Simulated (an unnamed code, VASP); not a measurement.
# Te2Pt: VASP beside the unnamed code, part 2 of 2

One calculation is typed for both programs; each brings its own data sets. How far apart do they land? The cell is taken from a series of runs on this material, whose earlier steps may have relaxed, scaled, displaced or heated it; both programs get it as it stands.

VASP 6.6.1 and the unnamed code.

So far: Set-up; VASP: zone-centre phonons, LDA, pair 1.

## 3. The unnamed code: zone-centre phonons, LDA, pair 1

Level of this step: the unnamed code beside VASP: Kohn-Sham DFT, plane waves, LDA (unnamed code).

The unnamed code runs on its PAW soft_1 files.

The same cell, functional (in two slightly different forms) and mesh now go to the unnamed code, which takes its cutoff from its data sets.

Contents of input.yaml:

```yaml
crystal:
  lattice:
    - [3.9374991884, 0.0, 0.0]
    - [-1.9687495942, 3.478173811, 0.0]
    - [0.0, 0.0, 30.424]
  atoms:
    - { symbol: Pt, position: [0.0, 0.0, 0.328687878] }
    - { symbol: Te, position: [0.3313633016, 0.6627266031, 0.3731542178] }
    - { symbol: Te, position: [0.6686366984, 0.3372733969, 0.2842215382] }
  periodic: [true, true, false]
kpoints:
  mp_grid: { grid: [9, 9, 1] }
hamiltonian:
  xc: lda
  pseudopotentials: { kind: paw, paw: { folder: soft_1 }, xc_functional: pbe }
scf:
  occupations: { method: fixed }
output:
  eigenvalues: true
phonons:
  method: dfpt
```

Run with:

```bash
> dft run input.yaml --threads 4 --pin off --max-ram 16384MiB --backend cpu --events-out ev --progress --plain --runs-dir out
```

Numbers of over 12 decimals in the logs are rounded to 6 here.

Log:

```text
Warning: crystal.symmetry: narrowed to the stabiliser of the run's FFT grids — unitary ops 4 → 2. A phonons.method: dfpt run fills in the rows of the dynamical matrix that it does not solve by its symmetry operations, which is exact only for operations that map its FFT grids onto themselves: filled in by any other, the frequencies could depend on the order in which like atoms are typed, or, by more than the grids' own error, on where the crystal sits among the grids' points. Excluded: 2 operations. The run can therefore solve more perturbations, solve them on more k-points, or both, and cost more. [rest of the remark cut]
Engine: dft, aarch64-unknown-linux-gnu
Pseudopotentials: kind: paw
Pseudopotential: Pt, paw, valence charge 18, recommended cutoff 420 eV (normal), soft_1/Pt.paw
Pseudopotential: Te, paw, valence charge 16, recommended cutoff 420 eV (normal), soft_1/Te.paw
Functional definition: SPW92
  exchange = slater_x
  correlation = pw_c
Crystal: 3 atoms, lattice volume = 416.666 Å³
Basis set: ecut = 420 eV, 8225 PW (Γ), exchange–correlation on 54×54×432 points (8 copies of the dense FFT grid, shifted against one another)
Bands: 30, of which v1, the nominal top of the filled ones, is band 25 counted from 1 (24 counted from 0)
Symmetry: 4 space group operations
k-points: 25 of 81 (irreducible under 2 space group operations, time reversal used)
Non-local potential: Pt, projectors of the file, l = 0: 3, l = 1: 2, l = 2: 2, l = 3: 1
Non-local potential: Te, projectors of the file, l = 0: 2, l = 1: 2, l = 2: 2, l = 3: 1
PAW form: soft (Blöchl's): semilocal exchange-correlation on the pseudo side does not see the compensation charge
PAW frozen core: Pt, regenerated for the run's functional, and the local potential with it (the file was generated under x = pbe(κ = 0.804, μ = 0.219515), c = pbe(β = 0.066725))
PAW frozen core: Te, regenerated for the run's functional, and the local potential with it (the file was generated under x = pbe(κ = 0.804, μ = 0.219515), c = pbe(β = 0.066725))
PAW one-centre angular grid: Pt, 590 points (default); XC on 64 Gauss nodes
PAW one-centre angular grid: Te, 590 points (default); XC on 64 Gauss nodes
Initial density: superposition of atomic densities (neutral atoms: chi_scale 0, normalization atom)
Initial wavefunctions: pseudopotential atomic-orbital guess
Functional: x = slater, c = lda
SCF iter   1: F=—  HF=-25902.233858 eV  |F-HF|=—  |Δ(HF+E_count)|=         —  Δρ=2.53e-2  dr2=2.48e0  ethr=3.10e-3  ⟨swp⟩=7.4  Hψ=3580  notcnv=0  defer=72
preconditioner: auto → Resta (q_TF=auto, 1.916 Å⁻¹)  ε∞=2.0  [insulator: Δε(μ)=1.085 eV  Ē_g=8.594 eV  n_scr=52 (ndim 8)  ℏωp=8.5 eV  f_vac=0.774  ε∞_Penn≈2.0  vacuum switching on, ρ_ref=5.4e-3 e/Å³]
SCF iter   2: F=—  HF=-25902.003713 eV  |F-HF|=—  |Δ(HF+E_count)|=   2.30e-1  Δρ=1.40e-2  dr2=1.79e0  ethr=3.10e-3  ⟨swp⟩=4.0  Hψ=1949  notcnv=0  defer=75
SCF iter   3: F=—  HF=-25901.683888 eV  |F-HF|=—  |Δ(HF+E_count)|=   3.20e-1  Δρ=6.71e-3  dr2=9.68e-2  ethr=3.10e-3  ⟨swp⟩=3.0  Hψ=1358  notcnv=0  defer=74
SCF iter   4: F=—  HF=-25901.653908 eV  |F-HF|=—  |Δ(HF+E_count)|=   3.00e-2  Δρ=9.60e-4  dr2=2.02e-3  ethr=1.94e-4  ⟨swp⟩=3.0  Hψ=1345  notcnv=0  defer=75
SCF iter   5: F=—  HF=-25901.653793 eV  |F-HF|=—  |Δ(HF+E_count)|=   1.15e-4  Δρ=2.37e-4  dr2=1.76e-4  ethr=4.03e-6  ⟨swp⟩=3.3  Hψ=1760  notcnv=0  defer=75
SCF iter   6: F=—  HF=-25901.653778 eV  |F-HF|=—  |Δ(HF+E_count)|=   1.52e-5  Δρ=6.18e-5  dr2=2.23e-5  ethr=3.53e-7  ⟨swp⟩=4.5  Hψ=1909  notcnv=0  defer=75
SCF iter   7: F=—  HF=-25901.653776 eV  |F-HF|=—  |Δ(HF+E_count)|=   1.99e-6  Δρ=9.66e-6  dr2=6.23e-7  ethr=4.46e-8  ⟨swp⟩=3.2  Hψ=1432  notcnv=0  defer=75
SCF iter   8: F=—  HF=-25901.653886 eV  |F-HF|=—  |Δ(HF+E_count)|=   1.10e-4  Δρ=2.10e-6  dr2=2.47e-8  ethr=1.25e-9  ⟨swp⟩=3.7  Hψ=1739  notcnv=0  defer=75
SCF iter   9: F=—  HF=-25901.653886 eV  |F-HF|=—  |Δ(HF+E_count)|=   9.61e-9  Δρ=4.59e-7  dr2=1.10e-9  ethr=4.94e-11  ⟨swp⟩=3.1  Hψ=1504  notcnv=0  defer=75
SCF iter  10: F=-25901.653886 eV  HF=-25901.653886 eV  |F-HF|=3.89e-10  |Δ(HF+E_count)|=   1.58e-9  Δρ=6.88e-8  dr2=2.21e-11  ethr=1.00e-12  ⟨swp⟩=31.5  Hψ=8829  notcnv=0
SCF 1 converged in 10 iterations: F = -25901.653886 eV  dr2 = 2.21e-11
  greatest PAW one-centre occupation: 1.000 electrons in one spin orbital (limit 2), on the Pt atom at site 0 (counted from 0), in its partial waves of l = 0
DFPT response loops at Γ: preconditioner auto → none (the input reference at scf.mixing.eps_inf says where Resta's filter doesn't serve); β = 0.50; Broyden in place of MSR1
SCF converged after 10 iterations
Free energy (F): -25901.653886 eV
Harris-Foulkes:  -25901.653886 eV  (|F-HF|=3.89e-10)
Internal energy: -25901.653886 eV  (E = F + TS)
E sigma→0 (E₀):  -25901.653886 eV
Fermi energy:    -4.924337 eV
--- Per-component energies (eV) ---
  E_band       = -1609.305375
  E_kinetic    = 945.513795
  E_local      = -108119.055541  (includes V_loc(G=0)·N_el)
  E_nonlocal   = 353.224281
  E_hartree    = 53404.766343
  E_xc         = -475.638109
  E_vxc        = -477.078739  (∫ρ·V_xc dr)
  E_paw        = -18244.808005  (= ΣΔE_a)
  E_vpaw       = -1121.443065  (= ΣTr[D̂ρ^β])
  E_aug_tail   = 0.001210  (compensation charges beyond the density's cutoff)
  E_ewald      = 46232.520949
  E_core_change = 1.821192  (= ΣΔE_core)
  E_smearing   = -0.000000  (= −TS)
  E_closure    = 0.000000  (closes the sum)
  Σ components = -25901.653886   (vs F -25901.653886, Δ=0.00e0)
--- Band table (eV; the first three rows and the last of 25) ---
  k-point 0: bands = [... 21 lower, -6.8980, -5.6785, -5.0863, -4.9243, -2.5353, -2.5166, -1.0999 (-1.1000°), -0.9859, ... 1 higher]
  k-point 1: bands = [... 21 lower, -7.1783, -5.5886, -5.3657, -5.0532, -3.4216, -2.7000, -0.7208 (-0.7211°), -0.5397, ... 1 higher]
  k-point 2: bands = [... 21 lower, -7.7404, -6.1529, -5.5337, -5.2885, -4.2545, -2.8645, -0.8256 (-0.8256°), -0.1246, ... 1 higher]
  k-point 24: bands = [... 21 lower, -7.9915, -7.1840, -6.8914, -5.6823, -4.2130, -3.2830, -0.4374, 0.2278, ... 1 higher]
  ° read free of the cell's end (the report's vacuum.weakly_bound_levels)
--- Phonons (Γ-DFPT): 9 representative perturbations + reference, on 25 of 81 k-points (Σ response iterations 41) ---
  ASR residual: 1.290e-4 → 0.000e0 eV/Å²; symmetrization residual: 3.024e-5 eV/Å²
  The last average, over the group as it would stand without the narrowing to the FFT grids, took up to 8.495e-6 eV/Å² of the zone centre's force constants
  ASR residual per site (eV/Å²): 1.29e-4 4.41e-5 4.16e-5
  Γ frequencies (cm⁻¹): 0.00 0.00 0.00 131.92 134.16 157.93 178.36 181.91 183.88
  non-analytic LO–TO correction: not included (Born effective charges unavailable; polar crystals: no LO–TO splitting at Γ)
```

Elapsed: 1.9 min, on 4 threads of Arm Neoverse V2, shared host; peak memory 1.4 GiB.

## 4. Differences

Known differences besides the potentials themselves: the two LDA forms differ slightly; fixed occupations in the unnamed code, narrow Gaussian smearing in VASP; the unnamed code cuts the interaction across the vacuum, VASP repeats the sheet with a dipole correction (LDIPOL); the data sets hold 50 valence electrons in the unnamed code (on its PAW soft_1 files) and 22 in VASP; the cutoff is 420 eV in the unnamed code and 500 eV in VASP; VASP's log shows a relativistic correction to its local exchange, the unnamed code's none. Total energies have different zeros and are not compared.

Both answers:

| quantity | unnamed code | VASP | difference |
| --- | --- | --- | --- |
| optical mode 1 (cm⁻¹) | 131.9 | 132.2 | -0.24 % |
| optical mode 2 (cm⁻¹) | 134.2 | 134.5 | -0.24 % |
| optical mode 3 (cm⁻¹) | 157.9 | 158.7 | -0.46 % |
| optical mode 4 (cm⁻¹) | 178.4 | 178.7 | -0.20 % |
| optical mode 5 (cm⁻¹) | 181.9 | 182.2 | -0.16 % |
| optical mode 6 (cm⁻¹) | 183.9 | 184.3 | -0.21 % |

Modes are paired by rising frequency, not by their patterns, so a pair may set unlike modes beside each other; they are those without the splitting of longitudinal modes. Where the cell holds vacuum, a pressure given here is an average over it and none of the material.

## 5. The unnamed code: zone-centre phonons, LDA, pair 2

Second derivatives magnify differences that forces hide, and they need a tight electronic threshold.

The cell is taken from a series of runs on this material, whose earlier steps may have relaxed, scaled, displaced or heated it; both programs get it as it stands.

input.yaml, the sections that differ from step 3:

```yaml
crystal:
  lattice:
    - [4.0556241641, 0.0, 0.0]
    - [-2.027812082, 3.4099743245, 0.0]
    - [0.0, 0.0, 30.424]
  atoms:
    - { symbol: Pt, position: [0.0, 0.0, 0.328687878] }
    - { symbol: Te, position: [0.3362584456, 0.6725168911, 0.3728204684] }
    - { symbol: Te, position: [0.6637415544, 0.3274831089, 0.2845552876] }
  periodic: [true, true, false]
# kpoints, hamiltonian, scf, output, phonons: as in step 3
```

Log:

```text
[...]
Crystal: 3 atoms, lattice volume = 420.751 Å³
Basis set: ecut = 420 eV, 8301 PW (Γ), exchange–correlation on 60×60×432 points (8 copies of the dense FFT grid, shifted against one another)
Bands: 30, of which v1, the nominal top of the filled ones, is band 25 counted from 1 (24 counted from 0)
Symmetry: 4 space group operations
[...]
k-point 24: bands = [... 21 lower, -8.1258, -7.0419, -6.9158, -5.7486, -4.1485, -3.4119, -0.2528, 0.2440, ... 1 higher]
  ° read free of the cell's end (the report's vacuum.weakly_bound_levels)
[...]
ASR residual: 1.899e-4 → 0.000e0 eV/Å²; symmetrization residual: 5.562e-5 eV/Å²
[...]
ASR residual per site (eV/Å²): 1.90e-4 7.66e-5 7.73e-5
  Γ frequencies (cm⁻¹): 0.00 0.00 0.00 130.27 134.30 157.16 175.18 177.87 184.07
[...]
[key lines of the parts left out:]
SCF converged after 10 iterations
Free energy (F): -25901.639399 eV
Fermi energy:    -4.930847 eV
```

Run time: 1.8 min. Hardware: 4 threads of Arm Neoverse V2, shared host; peak memory 1.4 GiB.

## 6. VASP: zone-centre phonons, LDA, pair 2

The same cell, functional (in two slightly different forms) and mesh now go to VASP, with its own data sets.

Contents of INCAR:

```
SYSTEM = Te2Pt
PREC = Accurate
ENCUT = 500
EDIFF = 1E-08
NELM = 120
ISMEAR = 0
SIGMA = 0.01
LREAL = .FALSE.
ALGO = Normal
GGA = CA
NBANDS = 17
LASPH = .TRUE.
LORBIT = 11
LWAVE = .FALSE.
LCHARG = .FALSE.
ISIF = 2
LDIPOL = .TRUE.
IDIPOL = 3
DIPOL = 0.5 0.5 0.329
LVHAR = .TRUE.
IBRION = 8
GGA_COMPAT = .FALSE.
EFERMI = MIDGAP
NELMDL = -8
KPAR = 2
```

Contents of POSCAR:

```
Te2Pt
1.0
    4.0556241641      0.0000000000      0.0000000000
   -2.0278120820      3.4099743245      0.0000000000
    0.0000000000      0.0000000000     30.4240000000
Pt Te
1 2
Direct
    0.0000000000      0.0000000000      0.3286878780
    0.3362584456      0.6725168911      0.3728204684
    0.6637415544      0.3274831089      0.2845552876
```

Contents of KPOINTS:

```
Automatic mesh
0
Gamma
9 9 1
0 0 0
```

The projector-augmented-wave data sets are Pt and Te (LDA family, release 64).

Run with:

```bash
> mpirun -np 2 vasp_std
```

Log:

```text
[... set-up lines as in an earlier step ...]
 entering main loop
       N       E                     dE             d eps       ncg     rms          rms(c)
DAV:   1     0.161058976992E+03    0.16106E+03   -0.62756E+03   850   0.856E+02
DAV:   2     0.325753728519E+01   -0.15780E+03   -0.14906E+03  1397   0.145E+02
DAV:   3    -0.161424776228E+02   -0.19400E+02   -0.19188E+02  1099   0.633E+01
DAV:   4    -0.165190490882E+02   -0.37657E+00   -0.37598E+00  1226   0.105E+01
[...]
DAV:  30    -0.159406598044E+02   -0.25445E-07    0.29879E-10   872   0.307E-05    0.176E-05
DAV:  31    -0.159406598184E+02   -0.14045E-07    0.31755E-10   765   0.208E-05    0.188E-05
DAV:  32    -0.159406598260E+02   -0.76041E-08    0.33842E-10   817   0.138E-05
   1 F= -.15940660E+02 E0= -.15940660E+02  d E =0.000000E+00
 Linear response reoptimize wavefunctions to high precision
DAV:   1    -0.159406598279E+02   -0.18449E-08    0.35263E-10   833   0.981E-06
DAV:   2    -0.159406598279E+02   -0.15461E-10    0.36803E-10   831   0.250E-06
 Linear response DOF=           6
 Linear response progress:
[...]
RMM:   9    -0.425648742341E-01    0.13124E-06    0.74557E-09  1552   0.154E-04    0.743E-05
RMM:  10    -0.425648518100E-01    0.22424E-07    0.21484E-08  1537   0.597E-05    0.300E-05
RMM:  11    -0.425648534669E-01   -0.16569E-08   -0.48065E-09  1532   0.374E-05    0.540E-06
 first order change of Fermi-energy   0.75124E-01
 force on displaced ion       2 direction 2 :  -0.000  -7.557  -0.142
 Linear response progress:
  Degree of freedom:   6/  6
       N       E                     dE             d eps       ncg     rms          rms(c)
RMM:   1    -0.813407618907E-01   -0.81341E-01    0.76815E-03  2388   0.117E+00
RMM:   2    -0.733504291360E-01    0.79903E-02   -0.35984E-03  1506   0.324E-01    0.230E-01
RMM:   3    -0.707497627381E-01    0.26007E-02   -0.13152E-02  1568   0.401E-01    0.192E-01
RMM:   4    -0.692903614021E-01    0.14594E-02   -0.12394E-03  1448   0.146E-01    0.933E-02
[...]
RMM:  25    -0.695096733306E-01   -0.38473E-07   -0.89671E-10  1320   0.666E-06    0.621E-07
RMM:  26    -0.695096958936E-01   -0.22563E-07    0.12092E-09  1204   0.628E-06    0.325E-07
RMM:  27    -0.695097030065E-01   -0.71129E-08    0.11496E-09  1160   0.611E-06    0.219E-07
 first order change of Fermi-energy   0.36309E+00
 force on displaced ion       2 direction 3 :  -0.000  -0.143  -9.331
 Linear response finished
```

OUTCAR, selected parts (step 6):

```text
  Total       -1.6775641     -0.3878970      0.0760278     -0.0000000      0.0022120      0.0000000
  in kB       -6.3879953     -1.4770727      0.2895062     -0.0000000      0.0084232      0.0000000
  external PRESSURE =      -2.5251873 kB  Pullay stress =       0.0000000 kB

 POSITION                                       TOTAL-FORCE (eV/Angst)
 -----------------------------------------------------------------------------------
      0.00000      0.00000     10.00000         0.000000      0.000000      0.000000
      0.00000      2.29327     11.34269         0.000000      0.001123      0.033975
      2.02781      1.11671      8.65731        -0.000000     -0.001123     -0.033975
 -----------------------------------------------------------------------------------
    total drift:                                0.000000      0.000001      0.000003

[... 1 part as in an earlier step ...]

[... 1 further part left out ...]
```

## 7. Comparison

What differs besides the data sets and the points named for the pairs above, as far as they apply: the data sets hold 50 valence electrons in the unnamed code (on its PAW soft_1 files) and 22 in VASP. Total energies have different zeros and are not compared.

The two programs side by side:

| quantity | unnamed code | VASP | difference |
| --- | --- | --- | --- |
| optical mode 1 (cm⁻¹) | 130.3 | 130.6 | -0.26 % |
| optical mode 2 (cm⁻¹) | 134.3 | 134.6 | -0.21 % |
| optical mode 3 (cm⁻¹) | 157.2 | 157.9 | -0.44 % |
| optical mode 4 (cm⁻¹) | 175.2 | 175.5 | -0.16 % |
| optical mode 5 (cm⁻¹) | 177.9 | 178.2 | -0.17 % |
| optical mode 6 (cm⁻¹) | 184.1 | 184.4 | -0.18 % |

Modes are paired by rising frequency, not by their patterns, so a pair may set unlike modes beside each other; they are those without the splitting of longitudinal modes. Where the cell holds vacuum, a pressure given here is an average over it and none of the material.

## 8. Outcome

| Quantity | Value |
| --- | --- |
| r.m.s. difference of the optical zone-centre modes, each program's sorted by frequency (zone-centre phonons, LDA, pair 1) | 0.43 cm⁻¹ |
| r.m.s. difference of the optical zone-centre modes, each program's sorted by frequency (zone-centre phonons, LDA, pair 2) | 0.40 cm⁻¹ |

In words: The r.m.s. difference of the optical zone-centre modes, each program's sorted by frequency is 0.43 cm⁻¹ (zone-centre phonons, LDA, pair 1). The data sets hold unlike numbers of valence electrons (50 in the unnamed code and 22 in VASP), so part of the differences may come from the potentials. Such differences can come from data sets, numerical settings and the points named under the comparisons, not from the functional's error against experiment.

## Rerun: the dipole correction in a response run

The input of VASP's phonon run in step 6 combines linear response (IBRION = 8) with the dipole correction (LDIPOL). VASP doesn't warn of that, but in this version the combination can spoil the modes that move atoms along the normal.

The rerun leaves the dipole correction out. Changes to INCAR:

```diff
-LDIPOL = .TRUE.
-IDIPOL = 3
-DIPOL = 0.5 0.5 0.329
-LVHAR = .TRUE.
-KPAR = 2
+KPAR = 8
```

KPAR shares the k points among the ranks. The runs side by side:

| run | LDIPOL |
| --- | --- |
| first run | on |
| rerun | off |
| finite displacements | on |

The modes in cm⁻¹, with imaginary ones negative and each column sorted, so that a row need not be the same vibration throughout:

| no. | first run | rerun | finite displacements | unnamed code, unchanged |
| --- | --- | --- | --- | --- |
| 1 | -2.6 | 0.0 | 0.0 | 0.0 |
| 2 | 0.0 | 0.0 | 0.0 | 0.0 |
| 3 | 0.0 | 0.0 | 0.0 | 0.0 |
| 4 | 130.6 | 130.6 | 130.6 | 130.3 |
| 5 | 134.6 | 134.6 | 134.6 | 134.3 |
| 6 | 157.9 | 157.8 | 157.8 | 157.2 |
| 7 | 175.5 | 175.5 | 175.5 | 175.2 |
| 8 | 178.2 | 178.2 | 178.2 | 177.9 |
| 9 | 184.4 | 184.5 | 184.5 | 184.1 |

Finite displacements (IBRION = 6) are an independent check, and do work with the dipole correction. Row by row, the rerun and that check differ by at most 0.1 cm⁻¹. The first run was on 2 MPI ranks of Intel Xeon 6975P-C (Granite Rapids), shared host. The new runs used another build of VASP 6.6.1, on 8 MPI ranks of AMD EPYC (Zen 4) in a virtual machine, shared host.

Other runs of this study shared this setting, and were rerun too (modes are numbered from the lowest):

| run | quantity | first | rerun |
| --- | --- | --- | --- |
| LDA phonon run, first cell vector 3.937 Å | mode 1 (cm⁻¹) | -2.6 | 0.0 |
|  | mode 4 (cm⁻¹) | 132.2 | 132.2 |

Row by row, the first run and the rerun differ by at most 2.6 cm⁻¹. Row by row, the rerun and the unnamed code differ by at most 0.7 cm⁻¹. The other numbers above are still those of the first settings.

[Lines on the potential files, build, host, timing and source positions are cut from VASP's logs without a mark.]

[Logs are printed without paths, hosts, clocks, repeated set-up lines and the standing remarks that a program may print on its own settings, such as how far it seeks lower states.]

[Hosts, paths, dates, database ids (printed as entryN), source tags and the programs' standing remarks are cut or masked in the printed files.]

[VASP runs that did not converge can be left out without a line of their own.]
